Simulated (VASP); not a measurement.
# Vibrations of InP: a test of the settings, part 2 of 2

How far do the zone-centre frequencies of InP depend on the numerical settings? The starting structure is a measured crystal structure from the Crystallography Open Database.

VASP 6.6.1.

Results so far: reference T2 303.1 cm⁻¹.

## 3. Modes with a 4×4×4 mesh

Level of this step: LDA; plane waves and PAW (In_d, P) (VASP).

Against step 2 the input has a 4×4×4 mesh.

INCAR

```
SYSTEM = InP
PREC = Accurate
ENCUT = 450
EDIFF = 1E-08
NELM = 100
ISMEAR = 0
SIGMA = 0.03
LREAL = .FALSE.
ALGO = Normal
GGA = CA
NBANDS = 15
LORBIT = 11
LWAVE = .FALSE.
LCHARG = .FALSE.
KPAR = 2
IBRION = 8
LEPSILON = .TRUE.
ISIF = 2
```

POSCAR

```
InP
1.0
    0.0000000000      2.9142325403      2.9142325403
    2.9142325403      0.0000000000      2.9142325403
    2.9142325403      2.9142325403      0.0000000000
In P
1 1
Direct
    0.0000000000      0.0000000000      0.0000000000
    0.7500000000      0.7500000000      0.7500000000
```

KPOINTS

```
Automatic mesh
0
Gamma
4 4 4
0 0 0
```

The projector-augmented-wave data sets are In_d and P (LDA family, release 64).

Started as:

```
> mpirun -np 2 vasp_std
```

What it wrote:

```text
[... set-up lines as in an earlier step ...]
 entering main loop
       N       E                     dE             d eps       ncg     rms          rms(c)
DAV:   1     0.104086972348E+03    0.10409E+03   -0.77204E+03   240   0.124E+03
DAV:   2    -0.226796630701E+01   -0.10635E+03   -0.10012E+03   268   0.289E+02
DAV:   3    -0.982064112041E+01   -0.75527E+01   -0.75246E+01   289   0.792E+01
DAV:   4    -0.100252837963E+02   -0.20464E+00   -0.20458E+00   312   0.140E+01
[...]
DAV:  13    -0.955129682958E+01    0.46831E-07   -0.34316E-07   313   0.485E-03    0.133E-02
DAV:  14    -0.955129677464E+01    0.54941E-07   -0.11716E-07   310   0.447E-03    0.253E-03
DAV:  15    -0.955129676981E+01    0.48283E-08   -0.24788E-08   275   0.113E-03
   1 F= -.95512968E+01 E0= -.95512968E+01  d E =-.174169E-11
 Linear response reoptimize wavefunctions to high precision
DAV:   1    -0.955129676955E+01    0.25648E-09   -0.57855E-10   225   0.162E-04
DAV:   2    -0.955129676954E+01    0.15007E-10   -0.60876E-11   162   0.648E-05
 Linear response G [H, r] |phi>, progress :
  Direction:   1
[...]
RMM:  18    -0.236845879588E+00    0.74108E-08   -0.59735E-08   420   0.197E-06    0.258E-07
 first order change of Fermi-energy   0.24933E-04
 force on displaced ion       1 direction 1 :  -8.344   0.000   0.000
 Born effective charge ion    1 direction 1 :   2.680   0.000   0.000
 Linear response progress:
  Degree of freedom:   2/  2
       N       E                     dE             d eps       ncg     rms          rms(c)
RMM:   1    -0.496995967341E-01   -0.49700E-01    0.41588E-02  1145   0.185E+00
RMM:   2    -0.485444682520E-01    0.11551E-02    0.22295E-04   891   0.633E-01    0.156E-01
RMM:   3    -0.491332881294E-01   -0.58882E-03   -0.15879E-03  1001   0.264E-01    0.602E-02
RMM:   4    -0.493917508750E-01   -0.25846E-03   -0.26313E-04  1022   0.100E-01    0.181E-02
[...]
RMM:  11    -0.494088969164E-01   -0.12880E-06    0.21027E-07  1102   0.870E-05    0.579E-05
RMM:  12    -0.494088785024E-01    0.18414E-07   -0.96398E-08  1082   0.356E-05    0.365E-05
RMM:  13    -0.494088761086E-01    0.23938E-08    0.29860E-08  1072   0.164E-05    0.488E-06
 first order change of Fermi-energy   0.63999E-04
 force on displaced ion       2 direction 1 :  -8.311  -0.000  -0.000
 Born effective charge ion    2 direction 1 :  -5.053   0.000   0.000
 Born effective charges drift removed
 Linear response finished
```

Elapsed: 1.9 min, on 2 MPI ranks of AMD EPYC 7R43, shared host; peak memory 0.29 GiB.

OUTCAR, selected parts (step 3):

```text
  Total        0.0610473      0.0610473      0.0610473     -0.0000000      0.0000000     -0.0000000
  in kB        1.9759434      1.9759434      1.9759434     -0.0000000      0.0000000     -0.0000000
  external PRESSURE =       1.9759434 kB  Pullay stress =       0.0000000 kB

 POSITION                                       TOTAL-FORCE (eV/Angst)
 -----------------------------------------------------------------------------------
      0.00000      0.00000      0.00000         0.000000      0.000000      0.000000
      4.37135      4.37135      4.37135        -0.000000     -0.000000     -0.000000
 -----------------------------------------------------------------------------------
    total drift:                                0.000000      0.000000      0.000000

 MACROSCOPIC STATIC DIELECTRIC TENSOR (including local field effects in DFT)
 ------------------------------------------------------
          71.141534    -0.000000     0.000000
           0.000000    71.141534    -0.000000
           0.000000     0.000000    71.141534
 ------------------------------------------------------

 MACROSCOPIC STATIC DIELECTRIC TENSOR IONIC CONTRIBUTION
 ------------------------------------------------------
           6.572202     0.000000     0.000000
           0.000000     6.572202     0.000000
           0.000000     0.000000     6.572202
 ------------------------------------------------------

[... 1 part as in an earlier step ...]

[... 1 further part left out ...]
```

With a 4×4×4 mesh the mode is T2 304.5 cm⁻¹, +1.4 cm⁻¹ from the reference.

## 4. Modes with a cutoff of 260 eV

Against step 2 the input has ENCUT = 260.

INCAR: that of step 3 with these lines changed.

```diff
@@ -2,3 +2,3 @@
 PREC = Accurate
-ENCUT = 450
+ENCUT = 260
 EDIFF = 1E-08
```

POSCAR is that of step 3.

KPOINTS

```
Automatic mesh
0
Gamma
6 6 6
0 0 0
```

Started as:

```
> mpirun -np 2 vasp_std
```

What it wrote:

```text
[... set-up lines as in an earlier step ...]
 entering main loop
       N       E                     dE             d eps       ncg     rms          rms(c)
DAV:   1     0.863009901503E+02    0.86301E+02   -0.59133E+03   503   0.815E+02
DAV:   2    -0.536035150880E+01   -0.91661E+02   -0.88861E+02   522   0.232E+02
DAV:   3    -0.100075966549E+02   -0.46472E+01   -0.46339E+01   627   0.577E+01
DAV:   4    -0.100975903573E+02   -0.89994E-01   -0.89977E-01   587   0.890E+00
[...]
DAV:  12    -0.965430063142E+01    0.26931E-05   -0.61418E-06   601   0.165E-02    0.984E-03
DAV:  13    -0.965430066985E+01   -0.38433E-07   -0.68135E-07   620   0.443E-03    0.735E-03
DAV:  14    -0.965430066000E+01    0.98501E-08   -0.27780E-08   628   0.286E-03
   1 F= -.96543007E+01 E0= -.96543007E+01  d E =-.240673E-17
 Linear response reoptimize wavefunctions to high precision
DAV:   1    -0.965430065519E+01    0.48058E-08   -0.23733E-08   641   0.121E-03
DAV:   2    -0.965430065533E+01   -0.13870E-09   -0.14492E-09   477   0.214E-04
[...]
RMM:  15    -0.233337633660E+00   -0.24191E-08    0.12202E-08  2583   0.146E-05    0.222E-06
 first order change of Fermi-energy   0.18734E-04
 force on displaced ion       1 direction 1 :  -8.300   0.000   0.000
 Born effective charge ion    1 direction 1 :   2.544   0.000   0.000
 Linear response progress:
  Degree of freedom:   2/  2
       N       E                     dE             d eps       ncg     rms          rms(c)
RMM:   1    -0.500553397212E-01   -0.50055E-01    0.36431E-02  2908   0.177E+00
RMM:   2    -0.483484106131E-01    0.17069E-02   -0.75386E-04  2240   0.582E-01    0.156E-01
RMM:   3    -0.488138526565E-01   -0.46544E-03   -0.13428E-03  2521   0.233E-01    0.594E-02
RMM:   4    -0.490459310196E-01   -0.23208E-03   -0.18017E-04  2582   0.878E-02    0.175E-02
[...]
RMM:  10    -0.490694372863E-01   -0.18088E-06    0.62350E-08  2712   0.182E-04    0.471E-05
RMM:  11    -0.490694529845E-01   -0.15698E-07    0.45190E-08  2825   0.650E-05    0.319E-05
RMM:  12    -0.490694446695E-01    0.83150E-08   -0.53564E-08  2781   0.240E-05    0.126E-05
 first order change of Fermi-energy   0.15250E-03
 force on displaced ion       2 direction 1 :  -8.252  -0.000  -0.000
 Born effective charge ion    2 direction 1 :  -3.125   0.000   0.000
 Born effective charges drift removed
 Linear response finished
```

Wall time 1.8 min (2 MPI ranks); peak memory 0.24 GiB.

Parts of OUTCAR (step 4):

```text
  Total       -0.0683420     -0.0683420     -0.0683420     -0.0000000      0.0000000     -0.0000000
  in kB       -2.2120539     -2.2120539     -2.2120539     -0.0000000      0.0000000     -0.0000000
  external PRESSURE =      -2.2120539 kB  Pullay stress =       0.0000000 kB

 POSITION                                       TOTAL-FORCE (eV/Angst)
 -----------------------------------------------------------------------------------
      0.00000      0.00000      0.00000         0.000000      0.000000      0.000000
      4.37135      4.37135      4.37135        -0.000000     -0.000000     -0.000000
 -----------------------------------------------------------------------------------
    total drift:                               -0.000002     -0.000002     -0.000002

 MACROSCOPIC STATIC DIELECTRIC TENSOR (including local field effects in DFT)
 ------------------------------------------------------
          28.151413     0.000000    -0.000000
           0.000000    28.151413    -0.000000
           0.000000    -0.000000    28.151413
 ------------------------------------------------------

 MACROSCOPIC STATIC DIELECTRIC TENSOR IONIC CONTRIBUTION
 ------------------------------------------------------
           3.556650     0.000000    -0.000000
           0.000000     3.556650    -0.000000
          -0.000000    -0.000000     3.556650
 ------------------------------------------------------

[... 1 part as in an earlier step ...]

[... 1 further part left out ...]
```

With a cutoff of 260 eV the mode is T2 303.5 cm⁻¹, +0.4 cm⁻¹ from the reference.

## 5. Modes with an 8×8×8 mesh

Against step 2 the input has an 8×8×8 mesh.

INCAR: that of step 4 with these lines changed.

```diff
@@ -2,3 +2,3 @@
 PREC = Accurate
-ENCUT = 260
+ENCUT = 450
 EDIFF = 1E-08
```

POSCAR is that of step 4.

KPOINTS

```
Automatic mesh
0
Gamma
8 8 8
0 0 0
```

Started as:

```
> mpirun -np 2 vasp_std
```

What it wrote:

```text
[... set-up lines as in an earlier step ...]
 entering main loop
       N       E                     dE             d eps       ncg     rms          rms(c)
DAV:   1     0.108817166116E+03    0.10882E+03   -0.76620E+03   870   0.118E+03
DAV:   2    -0.281653118289E+01   -0.11163E+03   -0.10718E+03   961   0.297E+02
DAV:   3    -0.992283181597E+01   -0.71063E+01   -0.70749E+01  1080   0.774E+01
DAV:   4    -0.101083808547E+02   -0.18555E+00   -0.18549E+00  1109   0.137E+01
[...]
DAV:  14    -0.967232184086E+01    0.25574E-07   -0.40058E-08  1101   0.311E-03    0.308E-03
DAV:  15    -0.967232183069E+01    0.10165E-07   -0.32552E-08  1073   0.170E-03    0.793E-04
DAV:  16    -0.967232183079E+01   -0.95270E-10   -0.14082E-09   617   0.250E-04
   1 F= -.96723218E+01 E0= -.96723218E+01  d E =-.335131E-23
 Linear response reoptimize wavefunctions to high precision
DAV:   1    -0.967232183079E+01   -0.20464E-11   -0.20362E-10   673   0.162E-04
 Linear response G [H, r] |phi>, progress :
  Direction:   1
       N       E                     dE             d eps       ncg     rms
[...]
RMM:  21    -0.236887340089E+00   -0.15691E-08    0.23343E-09  3666   0.777E-05    0.354E-07
 first order change of Fermi-energy   0.13208E-04
 force on displaced ion       1 direction 1 :  -8.257   0.000   0.000
 Born effective charge ion    1 direction 1 :   2.501   0.000   0.000
 Linear response progress:
  Degree of freedom:   2/  2
       N       E                     dE             d eps       ncg     rms          rms(c)
RMM:   1    -0.502886438380E-01   -0.50289E-01    0.34100E-02  6031   0.184E+00
RMM:   2    -0.482735428859E-01    0.20151E-02   -0.42095E-04  4665   0.651E-01    0.153E-01
RMM:   3    -0.488343016850E-01   -0.56076E-03   -0.15570E-03  5263   0.275E-01    0.590E-02
RMM:   4    -0.490803099996E-01   -0.24601E-03   -0.21303E-04  5352   0.104E-01    0.179E-02
[...]
RMM:  10    -0.491021410869E-01   -0.68216E-07    0.19718E-07  5717   0.225E-04    0.683E-05
RMM:  11    -0.491022079160E-01   -0.66829E-07   -0.17808E-08  5946   0.931E-05    0.462E-05
RMM:  12    -0.491022092871E-01   -0.13711E-08   -0.43433E-08  5777   0.416E-05    0.405E-05
 first order change of Fermi-energy   0.12747E-03
 force on displaced ion       2 direction 1 :  -8.223  -0.000  -0.000
 Born effective charge ion    2 direction 1 :  -2.684   0.000   0.000
 Born effective charges drift removed
 Linear response finished
```

The job ended after 6.5 min (2 MPI ranks; peak memory 0.47 GiB; 13 min of CPU time).

From OUTCAR (step 5):

```text
  Total        0.0006610      0.0006610      0.0006610     -0.0000000     -0.0000000     -0.0000000
  in kB        0.0213948      0.0213948      0.0213948     -0.0000000     -0.0000000     -0.0000000
  external PRESSURE =       0.0213948 kB  Pullay stress =       0.0000000 kB

 MACROSCOPIC STATIC DIELECTRIC TENSOR (including local field effects in DFT)
 ------------------------------------------------------
          17.786988    -0.000000    -0.000000
           0.000000    17.786988     0.000000
           0.000000     0.000000    17.786988
 ------------------------------------------------------

 MACROSCOPIC STATIC DIELECTRIC TENSOR IONIC CONTRIBUTION
 ------------------------------------------------------
           2.988349    -0.000000    -0.000000
          -0.000000     2.988349    -0.000000
          -0.000000    -0.000000     2.988349
 ------------------------------------------------------

[... 2 parts as in an earlier step ...]

[... 1 further part left out ...]
```

The log as kept lacks single lines of electronic cycles.

With an 8×8×8 mesh the mode is T2 302.9 cm⁻¹, -0.2 cm⁻¹ from the reference.

## 6. Modes with finite displacements

Against step 2 the input has IBRION = 6, NFREE = 2, POTIM = 0.015 and no LEPSILON (also changed: NSW).

INCAR: that of step 5 with these lines changed.

```diff
@@ -15,4 +15,6 @@
 KPAR = 2
-IBRION = 8
-LEPSILON = .TRUE.
+IBRION = 6
+NFREE = 2
+POTIM = 0.015
+NSW = 1
 ISIF = 2
```

POSCAR is that of step 5.

KPOINTS

```
Automatic mesh
0
Gamma
6 6 6
0 0 0
```

Started as:

```
> mpirun -np 2 vasp_std
```

What it wrote:

```text
[... set-up lines as in an earlier step ...]
 entering main loop
       N       E                     dE             d eps       ncg     rms          rms(c)
[... 16 cycles as in an earlier step ...]
   1 F= -.96599438E+01 E0= -.96599438E+01  d E =-.926054E-12
[...]
2 F= -.96590102E+01 E0= -.96590102E+01  d E =-.114260E-21
[...]
3 F= -.96590102E+01 E0= -.96590102E+01  d E =-.114589E-21
[...]
4 F= -.96590173E+01 E0= -.96590173E+01  d E =-.116242E-21
[...]
5 F= -.96590173E+01 E0= -.96590173E+01  d E =-.116453E-21
 Finite differences progress:
  Degree of freedom:   2/  2
  Displacement:        2/  2
  Total:               4/  4
```

It took 57 s on 2 MPI ranks; peak memory 0.29 GiB.

From OUTCAR (step 6):

```text
  Total       -0.0005255      0.0021054      0.0021054      0.0000000     -0.1237299      0.0000000
  in kB       -0.0170105      0.0681453      0.0681453      0.0000000     -4.0048174      0.0000000
  external PRESSURE =       0.0397600 kB  Pullay stress =       0.0000000 kB

 POSITION                                       TOTAL-FORCE (eV/Angst)
 -----------------------------------------------------------------------------------
      0.00000      0.00000      0.00000        -0.123505      0.000000      0.000000
      4.35635      4.37135      4.37135         0.123505      0.000000      0.000000
 -----------------------------------------------------------------------------------
    total drift:                               -0.000029     -0.000000     -0.000000

  FREE ENERGIE OF THE ION-ELECTRON SYSTEM (eV)
  ---------------------------------------------------
  free  energy   TOTEN  =        -9.6590172646 eV

  energy  without entropy=       -9.6590172646  energy(sigma->0) =       -9.65901726

[... 2 parts as in an earlier step ...]

[... 1 further part left out ...]
[key lines of the parts left out:]
E-fermi :   5.4228
```

The last energy, forces and stress in OUTCAR belong to the last displaced cell, not to that of POSCAR.

With finite displacements the mode is T2 303.1 cm⁻¹, as with the reference.

## 7. Comparison

```
                 run     T2                method  core minutes
           reference  303.1   perturbation theory          10.7
        a 4×4×4 mesh  304.5   perturbation theory           3.8
  a cutoff of 260 eV  303.5   perturbation theory          3.53
       an 8×8×8 mesh  302.9   perturbation theory          13.0
finite displacements  303.1  finite displacements           1.9
```

Modes are in cm⁻¹, degenerate ones as one, matched between runs by symmetry and order. A number in brackets counts the listed modes of one symmetry from the lowest. The symmetry labels come from an automatic analysis and can be wrong where levels nearly coincide. Core minutes are wall time times ranks of the run shown, on a shared host.

## 8. What came out

```yaml
t2_reference: 303.1 cm⁻¹
t2_a_4x4x4_mesh: 304.5 cm⁻¹
t2_a_cutoff_of_260_ev: 303.5 cm⁻¹
t2_an_8x8x8_mesh: 302.9 cm⁻¹
t2_finite_displacements: 303.1 cm⁻¹
```

In words: The largest change comes with a 4×4×4 mesh: +1.4 cm⁻¹ in T2. On finer settings the modes change by up to -0.2 cm⁻¹ in T2 with an 8×8×8 mesh. Other changes move the modes by more: +1.4 cm⁻¹ in T2 with a 4×4×4 mesh and +0.4 cm⁻¹ in T2 with a cutoff of 260 eV. The dielectric constants and Born charges in the logs aren't compared here; at a small gap they can be far off, and in a run without a gap they mean nothing. The frequencies are harmonic, and the splitting of polar modes by their long-range field is left out. Further runs on this material are not shown.

## Rerun: too coarse a k mesh for the dielectric tensor

The dielectric tensor of the phonon run in step 3 comes from a 4×4×4 mesh. It converges far more slowly with the k mesh than the energy does, because the transitions with the least energy weigh most and often lie in a small part of the zone. VASP doesn't warn of that, so only denser meshes can show it.

The rerun has a denser mesh (without the modes, to save time). Changes to INCAR:

```diff
-KPAR = 2
+KPAR = 4
-IBRION = 8
```

KPOINTS:

```
Automatic mesh
0
Gamma
32 32 32
0 0 0
```

KPAR shares the k points among the ranks and VASP rounds the bands to 16 for these ranks. Before and after:

| run | k mesh | ε∞ xx | wall time |
| --- | --- | --- | --- |
| first run | 4×4×4 | 71.142 | 1.9 min |
| the same again | 4×4×4 | 71.142 | 12 s |
| test | 6×6×6 | 27.688 | 12 s |
| test | 8×8×8 | 17.787 | 19 s |
| test | 12×12×12 | 12.989 | 48 s |
| test | 16×16×16 | 11.971 | 1.7 min |
| test | 24×24×24 | 11.554 | 5 min |
| rerun | 32×32×32 | 11.488 | 11 min |

The last step of the series changes these results by at most 0.067 in ε∞, which is about how well the rerun is converged in this setting. The first run was on 2 MPI ranks of AMD EPYC 7R43 (Zen 3), shared host. The new runs used another build of VASP 6.6.1, on 32 MPI ranks of AMD EPYC (Zen 3) in a virtual machine, shared host.

The same test was made on these other runs of the study:

| run | quantity | first | rerun | wall time, on various hosts |
| --- | --- | --- | --- | --- |
| LDA phonon run, 6×6×6 mesh (step 4), rerun on 36×36×36 | ε∞ xx | 28.151 | 11.480 | 1.8 min (2 ranks) → 13 min (16 ranks) |
| LDA phonon run, 8×8×8 mesh (step 5), rerun on 32×32×32 | ε∞ xx | 17.787 | 11.488 | 6.5 min (2 ranks) → 18 min (16 ranks) |

ε∞ xx goes from 71.142 to 11.488 (-83.9 %). These values supersede the first ones. Other numbers and conclusions that rest on the first run may be off too.

[Lines on the potential files, build, host, timing and source positions are cut from VASP's logs without a mark.]

[Logs are printed without paths, hosts, clocks, repeated set-up lines and the standing remarks that a program may print on its own settings, such as how far it seeks lower states.]

[Hosts, paths, dates, database ids (printed as entryN), source tags and the programs' standing remarks are cut or masked in the printed files.]
